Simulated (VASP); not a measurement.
# GaAs (F-43m) in VASP: G0W0 quasiparticle levels with LDA

Aim: the G0W0 quasiparticle levels of GaAs with LDA.

Program: VASP 6.6.1. These are calculated values, not measurements. Logs are shortened: lines on timing, memory, paths and dates and some standing lists are left out, and cuts for length are marked.

## Step 1: The cell of the first run

The structure is cubic, space group F-43m (No. 216). The conventional cell has a = 5.666 Å, b = 5.666 Å, c = 5.666 Å, α = 90.00°, β = 90.00°, γ = 90.00°. Within 3.2 Å of Ga (site symmetry -43m) lie 4 As at 2.45 Å. As (site symmetry -43m) has 4 Ga at 2.45 Å within 3.2 Å.

## Step 2: G0W0 quasiparticle levels, LDA

Input file POSCAR:

```
GaAs
1.0
    0.0000000000      2.8330831925      2.8330831925
    2.8330831925      0.0000000000      2.8330831925
    2.8330831925      2.8330831925      0.0000000000
Ga As
1 1
Direct
    0.0000000000      0.0000000000      0.0000000000
    0.2500000000      0.2500000000      0.2500000000
```

Input file INCAR.step1:

```
PREC = Accurate ; ENCUT = 500
EDIFF = 1E-8 ; ISMEAR = 0
SIGMA = 0.01 ; LREAL = False
LASPH = True ; NELM = 100
ALGO = Normal ; LWAVE = True
LCHARG = False
```

Input file INCAR.step2:

```
PREC = Accurate ; ENCUT = 500
EDIFF = 1E-8 ; ISMEAR = 0
SIGMA = 0.01 ; LREAL = False
LASPH = True ; NELM = 1
ALGO = Exact ; LWAVE = True
LCHARG = False ; NBANDS = 180
LOPTICS = True ; ISTART = 1
```

Input file INCAR.step3:

```
PREC = Accurate ; ENCUT = 500
EDIFF = 1E-8 ; ISMEAR = 0
SIGMA = 0.01 ; LREAL = False
LASPH = True ; ALGO = EVGW0
LWAVE = False ; LCHARG = False
NELMGW = 1 ; NBANDS = 180
ENCUTGW = 140.0 ; NOMEGA = 96
PRECFOCK = Fast ; ISTART = 1
NBANDSGW = 17 ; OMEGAMAX = 20
```

Input file KPOINTS:

```
Automatic mesh
0
Gamma
  4 4 4
```

Potentials or basis: VASP PAW LDA potentials, release 64 (Ga_d_GW, As_GW).

The run is started by

```bash
cat potpaw_LDA.64/Ga_d_GW/POTCAR potpaw_LDA.64/As_GW/POTCAR > POTCAR
cp INCAR.step1 INCAR
mpirun -np 1 vasp_std > vasp.out
cp INCAR.step2 INCAR
mpirun -np 1 vasp_std > vasp.out
cp INCAR.step3 INCAR
mpirun -np 1 vasp_std > vasp.out
```

OUTCAR:

```text
PREC = Accurate
   ENCUT = 500
   EDIFF = 1E-8
   ISMEAR = 0
   LREAL = False
   LASPH = True
   NELMGW = 1
   ENCUTGW = 140.0
   PRECFOCK = Fast
   ISTART = 1

 ion  position               nearest neighbor table
   1  0.000  0.000  0.000-   2 2.45   2 2.45   2 2.45   2 2.45
   2  0.250  0.250  0.250-   1 2.45   1 2.45   1 2.45   1 2.45

  LATTYP: Found a face centered cubic cell.
 ALAT       =     5.6661663850

  Lattice vectors:

 A1 = (   0.0000000000,   2.8330831925,   2.8330831925)
 A2 = (   2.8330831925,   0.0000000000,   2.8330831925)
 A3 = (   2.8330831925,   2.8330831925,   0.0000000000)

Analysis of symmetry for initial positions (statically):
=====================================================================
 Subroutine PRICEL returns:
 Original cell was already a primitive cell.

 Routine SETGRP: Setting up the symmetry group for a
 face centered cubic supercell.

 Subroutine GETGRP returns: Found 24 space group operations
 (whereof 24 operations were pure point group operations)
 out of a pool of 48 trial point group operations.

The static configuration has the point symmetry T_d .

Analysis of symmetry for dynamics (positions and initial velocities):
=====================================================================
 Subroutine PRICEL returns:
 Original cell was already a primitive cell.

 Routine SETGRP: Setting up the symmetry group for a
 face centered cubic supercell.

 Subroutine GETGRP returns: Found 24 space group operations
 (whereof 24 operations were pure point group operations)
 out of a pool of 48 trial point group operations.

The dynamic configuration has the point symmetry T_d .

 Subroutine INISYM returns: Found 24 space group operations
 (whereof 24 operations are pure point group operations),
 and found     1 'primitive' translations

----------------------------------------------------------------------------------------

                                     Primitive cell

  volume of cell :      45.4787

  direct lattice vectors                    reciprocal lattice vectors
[... 45 lines left out ...]
  0.250000  0.000000  0.000000      8.000000
  0.500000  0.000000  0.000000      4.000000
  0.250000  0.250000  0.000000      6.000000
  0.500000  0.250000  0.000000     24.000000
 -0.250000  0.250000  0.000000     12.000000
  0.500000  0.500000  0.000000      3.000000
 -0.250000  0.500000  0.250000      6.000000
   k-points           NKPTS =      8   k-points in BZ     NKDIM =     64   number of bands    NBANDS=    180
   number of dos      NEDOS =    301   number of ions     NIONS =      2
   total plane-waves  NPLWV =  27000
   dimension x,y,z NGX =    30 NGY =   30 NGZ =   30
   dimension x,y,z NGXF=    60 NGYF=   60 NGZF=   60
   ions per type =               1   1
   NGX,Y,Z   is equivalent  to a cutoff of  12.45, 12.45, 12.45 a.u.
   NGXF,Y,Z  is equivalent  to a cutoff of  24.90, 24.90, 24.90 a.u.
 SYSTEM =  unknown system
   PREC   = accura    normal or accurate (medium, high low for compatibility)
   ISTART =      1    job   : 0-new  1-cont  2-samecut
   ICHARG =      0    charge: 1-file 2-atom 10-const
   ISPIN  =      1    spin polarized calculation?
   LNONCOLLINEAR =      F non collinear calculations
   LSORBIT =      F    spin-orbit coupling
   LASPH  =      T    aspherical Exc in radial PAW
   ENCUT  =  500.0 eV  36.75 Ry    6.06 a.u.   7.30  7.30  7.30*2*pi/ulx,y,z
   NELM   =     60;   NELMIN=  2; NELMDL=  0     # of ELM steps
   EDIFF  = 0.1E-07   stopping-criterion for ELM
   LREAL  =      F    real-space projection
   EDIFFG = 0.1E-06   stopping-criterion for IOM
   NSW    =      0    number of steps for IOM
   IBRION =     -1    ionic relax: 0-MD 1-quasi-New 2-CG
   NFREE  =      0    steps in history (QN), initial steepest desc. (CG)
   ISIF   =      0    stress and relaxation
   ISYM   =      3    0-nonsym 1-usesym 2-fastsym
   POTIM  = 0.5000    time-step for ionic-motion
   TEBEG  =    0.0;   TEEND  =   0.0 temperature during run
   PSTRESS=    0.0 pullay stress
   NELECT =      18.0000    total number of electrons
   NUPDOWN=      -1.0000    fix difference up-down
   EMIN   =  10.00;   EMAX   =-10.00  energy-range for DOS
   EFERMI =   0.00;   METHOD = LEGACY
   ISMEAR =     0;   SIGMA  =   0.01  broadening in eV -4-tet -1-fermi 0-gaus
   EFERMI_NEDOS =   21; number of points for ismear=-14 and -15
   IALGO  =     38    algorithm
   IMIX   =      4    mixing-type and parameters
     AMIX     =   0.40;   BMIX     =  1.00
     AMIX_MAG =   1.60;   BMIX_MAG =  1.00
  volume/ion in A,a.u.               =      22.74       153.45
  Fermi-wavevector in a.u.,A,eV,Ry     =   1.201978  2.271408 19.657016  1.444750
  Thomas-Fermi vector in A             =   2.337772
   LORBIT       =      0    0 simple, 1 ext, 2 COOP (PROOUT), +10 PAW based schemes
   GGA     = CA    functional components
   LHFCALC =     T    Hartree Fock is set to
   PRECFOCK=fast      Normal, Fast or Accurate (Low or Medium for compatibility)
   ENCUT4O =  -1.0   cutoff for four orbital integrals eV
   NKREDX  =     1    reduce k-point grid by
   NKREDY  =     1    reduce k-point grid by
   NKREDZ  =     1    reduce k-point grid by
   AEXX    =    1.0000 exact exchange contribution
   HFSCREEN=    0.0000 screening length (either q_TF or 0.3 A-1)
   HFSCREENC=   0.0000 screening length for correlation (either q_TF or 0.3 A-1)
   ENCUTFOCK=  -1.0 apply spherical cutoff to Coloumb kernel
   IVDW    =     0    specifies the selected vdW correction
   LEPSILON=     F    determine dielectric tensor
   LRPA    =     F    only Hartree local field effects (RPA)
   LRPAFORCE           =     F    calculate RPA forces
   ENCUTGW             = 140.0    cutoff for response function in eV
   ENCUTGWSOFT         = 112.0    soft cutoff for Coulomb kernel in GW response function in eV
   ENCUTLF             =  -1.0    cutoff for local field effects
   NELMGW              =     1    number of iterations in solving QP/BSE equation
   NELMHF              =     1    number of iterations in the inner HF iteration
   NKREDLFX            =     1    NKREDLFY  =   1   NKREDLFZ  =   1
 non-spin polarized calculation
 Gauss-broadening in eV      SIGMA  =   0.01
  energy-cutoff  :      500.00
  volume of cell :       45.48
 maximum number of plane-waves:      1174
 NGX is ok and might be reduce to    30
  NGX = 18; NGY = 18; NGZ = 18
   NGX = 15   NGY = 15   NGZ = 15
 maximum number of plane-waves:       176
 NGX is ok and might be reduce to    18

 QP shifts <psi_nk| G(iteration)W_0 |psi_nk>: iteration 1
 for sc-GW calculations column KS-energies equals QP-energies in previous step
 and V_xc(KS)=  KS-energies - (<T + V_ion + V_H > + <T+V_H+V_ion>^1  + <V_x>^1)

 k-point   1 :       0.0000    0.0000    0.0000
  band No.  KS-energies  QP-energies   sigma(KS)   V_xc(KS)     V^pw_x(r,r')   Z            occupation Imag(sigma)

      1     -11.2855     -13.4170     -25.0544     -21.8677     -35.0430       0.6689       2.0000       0.2013
      2     -11.2855     -13.4170     -25.0544     -21.8677     -35.0430       0.6689       2.0000       0.2013
      3     -11.2855     -13.4170     -25.0544     -21.8677     -35.0430       0.6689       2.0000       0.2013
      4     -11.2107     -13.3682     -25.1767     -21.9624     -35.1385       0.6712       2.0000       0.1723
      5     -11.2107     -13.3682     -25.1767     -21.9624     -35.1385       0.6712       2.0000       0.1723
      6      -9.0304      -9.1747     -11.6783     -11.4421     -18.0763       0.6111       2.0000       0.8573
[... 143 lines left out ...]
      3     -11.2429     -13.3908     -25.1364     -21.9400     -35.1332       0.6720       2.0000       0.1954
      4     -11.2211     -13.3770     -25.1535     -21.9439     -35.1187       0.6717       2.0000       0.1744
      5     -11.2067     -13.3638     -25.1756     -21.9666     -35.1455       0.6722       2.0000       0.1723
      6      -6.4848      -6.6526     -12.9598     -12.7165     -18.5460       0.6894       2.0000       0.6562
[... 9 lines left out ...]
     16      16.8007      16.9715      -9.5984      -9.8273      -3.3702       0.7463       0.0000      -0.6039
     17      17.2459      17.4102     -10.0305     -10.2547      -3.5528       0.7328       0.0000      -0.6139
```

OUTCAR.step1:

```text
PREC = Accurate
   ENCUT = 500
   EDIFF = 1E-8
   ISMEAR = 0
   LREAL = False
[... 330 lines left out ...]
      0.00000      0.00000      0.00000         0.000000      0.000000      0.000000
      1.41654      1.41654      1.41654        -0.000000     -0.000000     -0.000000
 -----------------------------------------------------------------------------------
    total drift:                               -0.000000     -0.000000     -0.000000

  FREE ENERGIE OF THE ION-ELECTRON SYSTEM (eV)
  ---------------------------------------------------
  free  energy   TOTEN  =        -9.4450213563 eV

  energy  without entropy=       -9.4450213563  energy(sigma->0) =       -9.44502136
```

Wall time 2.6 min (1 thread of Intel Xeon 6975P-C (Granite Rapids), shared host); peak memory 0.48 GiB.

What came out:

| Property | Result |
| --- | --- |
| Quasiparticle gap | 1.23 eV |
| Least direct quasiparticle gap | 1.23 eV |
| Band gap of the starting levels on the mesh | 0.26 eV |
| Least direct gap of the starting levels on the mesh | 0.26 eV |

Caveat: the k points lie up to 0.48 Å⁻¹ apart; screening cutoff and mesh are small and nothing is extrapolated, so the quasiparticle values aren't converged.

Follow-up:

There is a warning in the output of the VASP run above:

```
Automatic setting of frequency mesh for GW failed. Frequency mesh
properly not suitable for determining QP energies. Consider
increasing number of kpoints.
```

The frequency grid, with NOMEGA = 96 and OMEGAMAX = 20, is too coarse for a Kohn–Sham gap of 0.26 eV. The warning speaks of k-points, but it appears when OMEGAMAX/NOMEGA is more than about half the Kohn–Sham gap, and a denser frequency grid ends it on the same k mesh.

The run was repeated with this line in the INCAR, all else as before:

```
NOMEGA = 192
```

The warning no longer appears. A third run, with NOMEGA = 288, tests whether that is enough.

|  | first run | second run | third run |
| --- | --- | --- | --- |
| quasiparticle gap (eV) | 1.23 | 1.21 | 1.23 |

Here the coarse grid did little harm: the three gaps lie within 0.02 eV. That could only be known by checking. The k mesh, the bands and the response cutoff are unchanged, so this says nothing about their convergence.

All runs used VASP 6.6.1, the later ones in a build with local bug fixes that don't change this comparison. The second took 170 s on one core of an Intel Xeon 6975P-C, on a shared host.
